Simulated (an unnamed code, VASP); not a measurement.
# AlN (AlN (F-43m)): VASP beside the unnamed code

Wanted: the spread between two codes on one cell, functional and k mesh. The cell is generated by rule, not measured, and may not be a known phase. The cell is taken from a series of runs on this material, whose earlier steps may have relaxed, scaled, displaced or heated it; both programs get it as it stands.

Main program and level: unnamed code; plane waves, with VASP 6.6.1 beside it; single point at r2SCAN.

The structure was built from a prototype and need not be the compound's stable phase.

**1. Set-up**

The structure is cubic, space group F-43m (No. 216). Conventional cell: a = 4.238 Å, b = 4.238 Å, c = 4.238 Å, α = 90.00°, β = 90.00°, γ = 90.00°. Nearest to Al lie 4 N at 1.84 Å. Nearest to N lie 4 Al at 1.84 Å. Farther neighbours and most contacts between anions are not listed.

**2. The unnamed code: single point, r2SCAN, pair 1**

The unnamed code runs on its PAW soft_1 files.

A single point gives forces, pressure and levels at one fixed geometry, so differences don't come from the geometry; what else differs is listed under the comparison.

The input, input.yaml:

```yaml
crystal:
  lattice:
    - [0.0, 2.1191880557, 2.1191880557]
    - [2.1191880557, 0.0, 2.1191880557]
    - [2.1191880557, 2.1191880557, 0.0]
  atoms:
    - { symbol: Al, position: [0.0, 0.0, 0.0] }
    - { symbol: "N", position: [0.25, 0.25, 0.25] }
basis:
  ecutwfc: 500
  xc_grid: 2
hamiltonian:
  xc: r2scan
  pseudopotentials: { kind: paw, paw: { folder: soft_1 } }
kpoints:
  mp_grid: { grid: [11, 11, 11] }
scf:
  occupations: { method: fermi_dirac, width: 0.01 }
  max_iter: 80
```

The run is started by

```bash
$ dft run input.yaml --threads 4 --pin off --max-ram 7536MiB --backend cpu --events-out ev --progress --plain --runs-dir out
```

Numbers of over 12 decimals in the logs are rounded to 6 here.

The log of the run:

```text
Engine: dft, x86_64-unknown-linux-gnu
Pseudopotentials: kind: paw
Pseudopotential: Al, paw, valence charge 3, recommended cutoff 500 eV (meta_gga), soft_1/Al.paw
Pseudopotential: N, paw, valence charge 5, recommended cutoff 500 eV (meta_gga), soft_1/N.paw
Functional definition: r2SCAN
  parameter k0 = 0.174
  parameter k1 = 0.065
  parameter a1 = 4.9479
  exchange = r2scan_x(k0 = k0, k1 = k1, a1 = a1)
  correlation = r2scan_c
Crystal: 2 atoms, lattice volume = 19.034 Å³
Basis set: ecut = 500 eV, 531 PW (Γ), exchange–correlation on 48×48×48 points (8 copies of the dense FFT grid, shifted against one another)
Bands: 8, of which v1, the nominal top of the filled ones, is band 4 counted from 1 (3 counted from 0)
Symmetry: 24 space group operations
Space group: F-43m (ITA 216), of the structure as read, at distance tolerance 2.7e-5 Å
k-points: 56 of 1331 (time reversal used)
Non-local potential: Al, projectors of the file, l = 0: 2, l = 1: 2, l = 2: 1
Non-local potential: N, projectors of the file, l = 0: 2, l = 1: 2, l = 2: 1
PAW form: soft (Blöchl's): semilocal exchange-correlation on the pseudo side does not see the compensation charge
PAW frozen core: Al, regenerated for the run's functional (the file was generated under x = pbe(κ = 0.804, μ = 0.219515), c = pbe(β = 0.066725))
PAW frozen core: N, regenerated for the run's functional (the file was generated under x = pbe(κ = 0.804, μ = 0.219515), c = pbe(β = 0.066725))
PAW one-centre angular grid: Al, 302 points (default); XC on 160 Gauss nodes
PAW one-centre angular grid: N, 302 points (default); XC on 160 Gauss nodes
Initial density: superposition of atomic densities (chi_scale 0.1, normalization cell, long waves kept (reshape's long-wave potential 0.00 eV rms))
Initial wavefunctions: pseudopotential atomic-orbital guess
Functional: x = r2scan, c = r2scan; τ floored in thin density (d = 2e-4 eV/Å³)
SCF iter   1: F=—  HF=-929.495348 eV  |F-HF|=—  |Δ(HF+E_count)|=         —  Δρ=1.51e-1  dr2=5.08e0  dr2_τ=6.38e-1  ethr=3.10e-3  ⟨swp⟩=4.4  Hψ=3284  notcnv=0
preconditioner: auto → none  [insulator: Δε(μ)=6.130 eV  Ē_g=18.682 eV  σ=0.010 eV  W_gap=1.00  n_scr=0 (ndim 8)  ℏωp=24.1 eV  f_vac=0.000  D(μ)=0.00/eV (n_scr^D=0)  ε∞_Penn≈2.7]
SCF iter   2: F=—  HF=-928.319489 eV  |F-HF|=—  |Δ(HF+E_count)|=    1.18e0  Δρ=6.46e-2  dr2=3.62e-1  dr2_τ=2.04e-1  ethr=3.10e-3  ⟨swp⟩=3.1  Hψ=1514  notcnv=0
SCF iter   3: F=—  HF=-928.314787 eV  |F-HF|=—  |Δ(HF+E_count)|=   4.70e-3  Δρ=2.48e-2  dr2=5.95e-2  dr2_τ=3.79e-3  ethr=3.10e-3  ⟨swp⟩=2.5  Hψ=939  notcnv=0
SCF iter   4: F=—  HF=-928.317588 eV  |F-HF|=—  |Δ(HF+E_count)|=   2.80e-3  Δρ=1.93e-3  dr2=5.14e-4  dr2_τ=3.90e-5  ethr=7.44e-4  ⟨swp⟩=2.4  Hψ=829  notcnv=0
SCF iter   5: F=—  HF=-928.317519 eV  |F-HF|=—  |Δ(HF+E_count)|=   6.92e-5  Δρ=5.27e-4  dr2=5.92e-5  dr2_τ=1.35e-6  ethr=6.43e-6  ⟨swp⟩=2.9  Hψ=872  notcnv=0
SCF iter   6: F=—  HF=-928.317503 eV  |F-HF|=—  |Δ(HF+E_count)|=   1.53e-5  Δρ=2.36e-5  dr2=3.80e-8  dr2_τ=1.13e-8  ethr=1.25e-9  ⟨swp⟩=1.7  Hψ=1374  notcnv=0
SCF iter   7: F=-928.317504 eV  HF=-928.317504 eV  |F-HF|=1.97e-9  |Δ(HF+E_count)|=   1.13e-7  Δρ=5.81e-6  dr2=4.93e-9  dr2_τ=1.95e-10  ethr=4.74e-10  ⟨swp⟩=1.0  Hψ=1299  notcnv=0
SCF 1 converged in 7 iterations: F = -928.317504 eV  dr2 = 4.93e-9
  greatest PAW one-centre occupation: 0.805 electrons in one spin orbital (limit 2), on the N atom at site 1 (counted from 0), in its partial waves of l = 0
SCF converged after 7 iterations
Free energy (F): -928.317504 eV
Harris-Foulkes:  -928.317504 eV  (|F-HF|=1.97e-9)
Internal energy: -928.317504 eV  (E = F + TS)
E sigma→0 (E₀):  -928.317504 eV
Fermi energy:    9.738182 eV
--- Per-component energies (eV) ---
  E_band       = 17.832207
  E_kinetic    = 161.844235
  E_local      = -201.446618  (includes V_loc(G=0)·N_el)
  E_nonlocal   = 44.537097
  E_hartree    = 75.716319
  E_xc         = -97.518107
  E_vxc        = -119.461336  (∫ρ·V_xc dr)
  E_paw        = -605.686959  (= ΣΔE_a)
  E_vpaw       = -25.380448  (= ΣTr[D̂ρ^β])
  E_aug_tail   = -0.000003  (compensation charges beyond the density's cutoff)
  E_vtau       = 6.307440  (kinetic-family band-sum trace: ∫τ·v_τ [+ j·A + Jᵃ·Aᵃ] dr)
  E_ewald      = -305.673794
  E_core_change = -0.089673  (= ΣΔE_core)
  E_smearing   = -0.000000  (= −TS)
  E_closure    = 0.000000  (closes the sum)
  Σ components = -928.317504   (vs F -928.317504, Δ=0.00e0)
```

Wall time 0.52 s (4 threads of Intel Xeon Platinum 8488C (Sapphire Rapids), shared host); peak memory 0.31 GiB.

**3. VASP: single point, r2SCAN, pair 1**

The same cell, functional, mesh and smearing now go to VASP, with its own data sets.

Lines of VASP's logs that name or quote its potential files are left out.

The input, INCAR:

```
SYSTEM = AlN
PREC = Accurate
ENCUT = 580
EDIFF = 1E-06
NELM = 120
ISMEAR = -1
SIGMA = 0.01
LREAL = .FALSE.
ALGO = Normal
METAGGA = R2SCAN
LASPH = .TRUE.
NBANDS = 10
LORBIT = 11
LWAVE = .FALSE.
LCHARG = .FALSE.
ISIF = 2
GGA_COMPAT = .FALSE.
EFERMI = MIDGAP
LMIXTAU = .TRUE.
KPAR = 8
```

The input, POSCAR:

```
AlN
1.0
    0.0000000000      2.1191880557      2.1191880557
    2.1191880557      0.0000000000      2.1191880557
    2.1191880557      2.1191880557      0.0000000000
Al N
1 1
Direct
    0.0000000000      0.0000000000      0.0000000000
    0.2500000000      0.2500000000      0.2500000000
```

The input, KPOINTS:

```
Automatic mesh
0
Gamma
11 11 11
0 0 0
```

Potentials, in the order of the species: Al and N (PBE family, release 64).

The run is started by

```bash
$ mpirun -np 8 vasp_std
```

The log of the run:

```text
[banner, memory and clock lines left out]
running    8 mpi-ranks, on    1 nodes
 distrk:  each k-point on    1 cores,    8 groups
 distr:  one band on    1 cores,    1 groups

 POSCAR found type information on POSCAR AlN
 POSCAR found :  2 types and       2 ions
|                                                                             |
|           W    W    AA    RRRRR   N    N  II  N    N   GGGG   !!!           |
|           W    W   A  A   R    R  NN   N  II  NN   N  G    G  !!!           |
|           W    W  A    A  R    R  N N  N  II  N N  N  G       !!!           |
|           W WW W  AAAAAA  RRRRR   N  N N  II  N  N N  G  GGG   !            |
|           WW  WW  A    A  R   R   N   NN  II  N   NN  G    G                |
|           W    W  A    A  R    R  N    N  II  N    N   GGGG   !!!           |
|                                                                             |
|     For optimal performance we recommend to set                             |
|       NCORE = 2 up to number-of-cores-per-socket                            |
|     NCORE specifies how many cores store one orbital (NPAR=cpu/NCORE).      |
|     This setting can greatly improve the performance of VASP for DFT.       |
|     The default, NCORE=1 might be grossly inefficient on modern             |
|     multi-core architectures or massively parallel machines. Do your [...]  |
|     Unfortunately you need to use the default for GW and RPA                |
|     calculations (for HF NCORE is supported but not extensively tested      |
|     yet).                                                                   |
|                                                                             |

|                                                                             |
|               ----> ADVICE to this user running VASP <----                  |
|                                                                             |
|     You enforced a specific xc type in the INCAR file but a different       |
|     [... a line on the potential file left out ...]
|     I HOPE YOU KNOW WHAT YOU ARE DOING!                                     |
|                                                                             |

 LDA part: xc-table for (None), standard interpolation
 POSCAR, INCAR and KPOINTS ok, starting setup
 FFT: planning ... GRIDC
 FFT: planning ... GRID_SOFT
 FFT: planning ... GRID
 WAVECAR not read
 entering main loop
       N       E                     dE             d eps       ncg     rms          rms(c)
DAV:   1     0.804065156899E+01    0.80407E+01   -0.45235E+03  1176   0.772E+02
DAV:   2    -0.225025490049E+02   -0.30543E+02   -0.29531E+02  1288   0.166E+02
DAV:   3    -0.235011418052E+02   -0.99859E+00   -0.99768E+00  1384   0.297E+01
DAV:   4    -0.235063605488E+02   -0.52187E-02   -0.52185E-02  1270   0.211E+00
DAV:   5    -0.235064285970E+02   -0.68048E-04   -0.68048E-04  1298   0.237E-01    0.947E+00
DAV:   6    -0.187038982541E+02    0.48025E+01   -0.79251E+00  1282   0.174E+01    0.430E+00
DAV:   7    -0.192457558673E+02   -0.54186E+00   -0.14217E+00  1250   0.767E+00    0.238E+00
DAV:   8    -0.185323336752E+02    0.71342E+00   -0.90326E-01  1128   0.599E+00    0.179E+00
DAV:   9    -0.190251885979E+02   -0.49285E+00   -0.25080E-01  1122   0.417E+00    0.772E-01
DAV:  10    -0.190544755000E+02   -0.29287E-01   -0.53450E-02  1132   0.163E+00    0.360E-01
DAV:  11    -0.190546706173E+02   -0.19512E-03   -0.92740E-04  1254   0.311E-01    0.325E-01
DAV:  12    -0.190542632817E+02    0.40734E-03   -0.40071E-04  1210   0.128E-01    0.348E-01
DAV:  13    -0.190598281514E+02   -0.55649E-02   -0.31622E-03  1120   0.438E-01    0.310E-01
DAV:  14    -0.190597492319E+02    0.78920E-04   -0.92757E-05  1230   0.928E-02    0.303E-01
DAV:  15    -0.190597615798E+02   -0.12348E-04   -0.31828E-06  1254   0.171E-02    0.307E-01
DAV:  16    -0.190596275388E+02    0.13404E-03   -0.61077E-05  1132   0.705E-02    0.379E-01
DAV:  17    -0.190596362140E+02   -0.86752E-05   -0.10757E-05  1140   0.272E-02    0.387E-01
DAV:  18    -0.190596396652E+02   -0.34512E-05   -0.27234E-07   618   0.469E-03    0.384E-01
DAV:  19    -0.190596459440E+02   -0.62788E-05   -0.45027E-07   576   0.502E-03    0.383E-01
DAV:  20    -0.190596462144E+02   -0.27037E-06   -0.10295E-07   574   0.343E-03
   1 F= -.19059646E+02 E0= -.19059646E+02  d E =0.000000E+00
```

Parts of OUTCAR (step 3):

```text
ion  position               nearest neighbor table
   1  0.000  0.000  0.000-   2 1.84   2 1.84   2 1.84   2 1.84
   2  0.250  0.250  0.250-   1 1.84   1 1.84   1 1.84   1 1.84

  LATTYP: Found a face centered cubic cell.
 ALAT       =     4.2383761114

 Subroutine GETGRP returns: Found 24 space group operations
 (whereof 24 operations were pure point group operations)

The static configuration has the point symmetry T_d .

 Found     56 irreducible k-points:

   k-points           NKPTS =     56   k-points in BZ     NKDIM =     56   number of bands    NBANDS=     10

   dimension x,y,z NGX =    24 NGY =   24 NGZ =   24
   dimension x,y,z NGXF=    48 NGYF=   48 NGZF=   48

   ENCUT  =  580.0 eV  42.63 Ry    6.53 a.u.   5.89  5.89  5.89*2*pi/ulx,y,z

   NELECT =       8.0000    total number of electrons

 k-points in reciprocal lattice and weights: Automatic mesh
   0.00000000  0.00000000  0.00000000       0.001
   0.09090909  0.00000000  0.00000000       0.006
   0.18181818  0.00000000  0.00000000       0.006
   0.27272727  0.00000000  0.00000000       0.006
   0.36363636  0.00000000  0.00000000       0.006
   0.45454545  0.00000000  0.00000000       0.006
   0.09090909  0.09090909  0.00000000       0.005
   0.18181818  0.09090909  0.00000000       0.018
   0.27272727  0.09090909  0.00000000       0.018
[...]
-0.36363636  0.45454545  0.18181818       0.018
  -0.27272727  0.45454545  0.18181818       0.018

 average (electrostatic) potential at core
       1 -73.2413       2 -61.7602

 E-fermi :   8.6336

 k-point     1 :       0.0000    0.0000    0.0000
  band No.  band energies     occupation
      1      -9.7208      2.00000
      2       6.5596      2.00000
      3       6.5596      2.00000
      4       6.5596      2.00000
      5      12.3285      0.00000
      6      21.0513      0.00000
      7      21.0514      0.00000
      8      21.0514      0.00000
      9      25.8704      0.00000
    ...

 k-point     2 :       0.0909    0.0000    0.0000
  band No.  band energies     occupation
      1      -9.5857      2.00000
      2       5.8778      2.00000
      3       6.5159      2.00000
      4       6.5159      2.00000
      5      12.8718      0.00000
      6      20.7270      0.00000
      7      21.1843      0.00000
      8      21.1843      0.00000
      9      24.7056      0.00000
    ...

 k-point     3 :       0.1818    0.0000    0.0000
  band No.  band energies     occupation
      1      -9.1972      2.00000
      2       4.3843      2.00000
      3       6.4031      2.00000
      4       6.4031      2.00000
      5      13.9238      0.00000
      6      19.9974      0.00000
      7      21.1052      0.00000
      8      21.1054      0.00000
      9      24.0656      0.00000
    ...

  Total        2.7880586      2.7880586      2.7880586      0.0000000      0.0000000      0.0000000
  in kB      234.6788696    234.6788696    234.6788696      0.0000000      0.0000000      0.0000000
  external PRESSURE =     234.6788696 kB  Pullay stress =       0.0000000 kB

  energy-cutoff  :      580.00
  volume of cell :       19.03
      direct lattice vectors                 reciprocal lattice vectors
     0.000000000  2.119188056  2.119188056    -0.235939420  0.235939420  0.235939420
     2.119188056  0.000000000  2.119188056     0.235939420 -0.235939420  0.235939420
     2.119188056  2.119188056  0.000000000     0.235939420  0.235939420 -0.235939420

 POSITION                                       TOTAL-FORCE (eV/Angst)
 -----------------------------------------------------------------------------------
      0.00000      0.00000      0.00000        -0.000000     -0.000000     -0.000000
      1.05959      1.05959      1.05959         0.000000      0.000000      0.000000
 -----------------------------------------------------------------------------------
    total drift:                               -0.000000     -0.000000     -0.000000

  FREE ENERGIE OF THE ION-ELECTRON SYSTEM (eV)
  ---------------------------------------------------
  free  energy   TOTEN  =       -19.0596462144 eV

  energy  without entropy=      -19.0596462144  energy(sigma->0) =      -19.05964621

 total charge
# of ion       s       p       d       tot
------------------------------------------
    1        0.387   0.507   0.000   0.894
    2        1.238   2.747   0.000   3.984
--------------------------------------------------
tot          1.625   3.254   0.000   4.878

[... 3 further parts left out ...]
```

The run ends at a pressure of 23.47 GPa.

**4. Differences**

Known differences besides the potentials themselves: VASP keeps PBE cores, the unnamed code makes them for the functional; the cutoff is 500 eV in the unnamed code and 580 eV in VASP. Total energies have different zeros and are not compared.

Both answers:

```csv
quantity,unnamed code,VASP,difference
gap on the k mesh (eV),4.139,4.148,-0.009
```

A gap on the mesh is an upper bound, since the band edges may lie between its points. VASP's last cycles still show a density residual of 4e-02, so its state may not be settled.

**A fault in the set-up: the electronic cycle stopped too early**

The electronic cycle of VASP's single point in step 3 ended like this:

```text
DAV:  18    -0.190596396652E+02   -0.34512E-05   -0.27234E-07   618   0.469E-03    0.384E-01
DAV:  19    -0.190596459440E+02   -0.62788E-05   -0.45027E-07   576   0.502E-03    0.383E-01
DAV:  20    -0.190596462144E+02   -0.27037E-06   -0.10295E-07   574   0.343E-03
```

It met EDIFF = 1e-06 eV while the density's residual, rms(c) in the last column, was still 0.038. EDIFF only tests the change in energy from one step to the next, and that can pause while the density is still moving.

The rerun has a tighter EDIFF. Changes to INCAR:

```diff
-EDIFF = 1E-06
+EDIFF = 1E-09
-NELM = 120
+NELM = 300
```

Started by `mpirun -np 8 vasp_std`, it ends with:

```text
DAV:  36    -0.190597037316E+02   -0.23704E-08   -0.46156E-13   560   0.830E-06    0.370E-06
DAV:  37    -0.190597037305E+02    0.10607E-08   -0.18250E-13   560   0.239E-06    0.201E-06
DAV:  38    -0.190597037299E+02    0.60629E-09    0.74412E-13   560   0.103E-06
   1 F= -.19059704E+02 E0= -.19059704E+02  d E =0.000000E+00
```

The runs side by side:

| run | EDIFF (eV) | last rms(c) | energy (eV) | gap (eV) | pressure (GPa) |
| --- | --- | --- | --- | --- | --- |
| first run | 1e-06 | 3.8e-02 | -19.0596 | 4.148 | 23.47 |
| the same again | 1e-06 | 3.8e-02 | -19.0596 | 4.148 | 23.47 |
| test | 1e-08 | 1.4e-06 | -19.0597 | 4.138 | 22.78 |
| rerun | 1e-09 | 2.0e-07 | -19.0597 | 4.138 | 22.78 |

The last step of the series changes these results by at most 0.0001 eV and 0.01 GPa, which is about how well the rerun is converged in this setting. The first run was on 8 MPI ranks of Intel Xeon 6975P-C (Granite Rapids), shared host. The new runs used another build of VASP 6.6.1, on 8 MPI ranks of AMD EPYC (Zen 4) in a virtual machine, shared host.

The pressure goes from 23.47 to 22.78 GPa. The new values replace the first ones. The other numbers above are still those of the first settings.

Beside the unnamed code, whose run is unchanged (differences are the unnamed code less VASP):

| quantity | unnamed code | VASP, first | VASP, rerun | difference, first | difference, rerun |
| --- | --- | --- | --- | --- | --- |
| gap (eV) | 4.139 | 4.148 | 4.138 | -0.009 | +0.001 |

The rerun lies closer to the unnamed code, so VASP's set-up was at least part of the first difference there.

[end of part 1 of 2]

[Lines on the potential files, build, host, timing and source positions are cut from VASP's logs without a mark.]

[Logs are printed without paths, hosts, clocks, repeated set-up lines and the standing remarks that a program may print on its own settings, such as how far it seeks lower states.]

[Hosts, paths, dates, database ids (printed as entryN), source tags and the programs' standing remarks are cut or masked in the printed files.]
